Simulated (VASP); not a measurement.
Input of a VASP 6.6.1 run:

File INCAR:

```
SYSTEM = CsEu3
ALGO = Normal ; EDIFF = 1E-6
ENCUT = 520 ; GGA = PE
ISIF = 2 ; ISMEAR = -1
ISPIN = 2 ; LASPH = .TRUE.
LCHARG = .FALSE. ; LMAXMIX = 6
LORBIT = 11 ; LREAL = .FALSE.
LWAVE = .FALSE. ; MAGMOM = 7 7 7 0
NBANDS = 42 ; NELM = 150
PREC = Accurate ; SIGMA = 0.05
```

The input KPOINTS:

```
k-points
0
G
  5 5 5
  0 0 0
```

Contents of POSCAR:

```
CsEu3
1.0
    0.0000000000      4.8620563713      4.8620563713
    4.8620563713      0.0000000000      4.8620563713
    4.8620563713      4.8620563713      0.0000000000
Eu Cs
3 1
Direct
    0.5000000000      0.5000000000      0.5000000000
    0.7500000000      0.7500000000      0.7500000000
    0.2500000000      0.2500000000      0.2500000000
    0.0000000000      0.0000000000      0.0000000000
```

Potentials or basis: VASP PAW PBE potentials, release 64 (Eu, Cs_sv).

Launch:

```console
$ cat potpaw_PBE.64/Eu/POTCAR potpaw_PBE.64/Cs_sv/POTCAR > POTCAR
$ mpirun -np 1 vasp_std > vasp.out
```

Q: Estimate the net moment.

A: 22.64 μB per cell.

Q: What does it give for the pressure?

A: -0.7 GPa.

Q: What does it give for the site moments?

A: Eu +6.75, +6.76 (equal values listed once); Cs +0.04 μB.

Caveat: the highest band isn't always empty, so the run may have too few bands. The state reached can hang on the start; a lower one may exist.

Timing: a run of the PBE single point behind this (4 atoms in its input) took 20 min (wall time) on one MPI rank of Intel Xeon Platinum 8488C (Sapphire Rapids). The host was shared with other jobs, which can slow a run.

A closer look at the VASP input:

There is a warning in the output of the VASP run above:

```
Your highest band is occupied at some k-points! Unless you are
performing a calculation for an insulator or semiconductor, without
unoccupied bands, you have included TOO FEW BANDS!! Please increase
the parameter NBANDS in file INCAR to ensure that the highest band
is unoccupied at all k-points. It is always recommended to include
a few unoccupied bands to accelerate the convergence of
molecular-dynamics runs (even for insulators or semiconductors),
since the presence of unoccupied bands improves wavefunction
prediction and helps to suppress 'band-crossings'.
```

With 42 bands the highest one wasn't always empty. A run without an empty band can't tell whether further states should be occupied, and if they should, its results are off.

So the calculation was run again with this line in the INCAR, all else as before:

```
NBANDS = 59
```

The warning no longer appears.

|  | first run | second run |
| --- | --- | --- |
| size of the cell's net moment (μB) | 22.64 | 22.70 |

With the change the net moment rises by 0.06 μB. As far as this setting goes, the second run's values are the better ones. The other settings and the input cell are as before, and weren't tested.

Both runs used VASP 6.6.1, the later one in a build with local bug fixes that don't change this comparison. The second took 8.1 min on one core of an Intel Xeon 6975P-C, on a shared host.
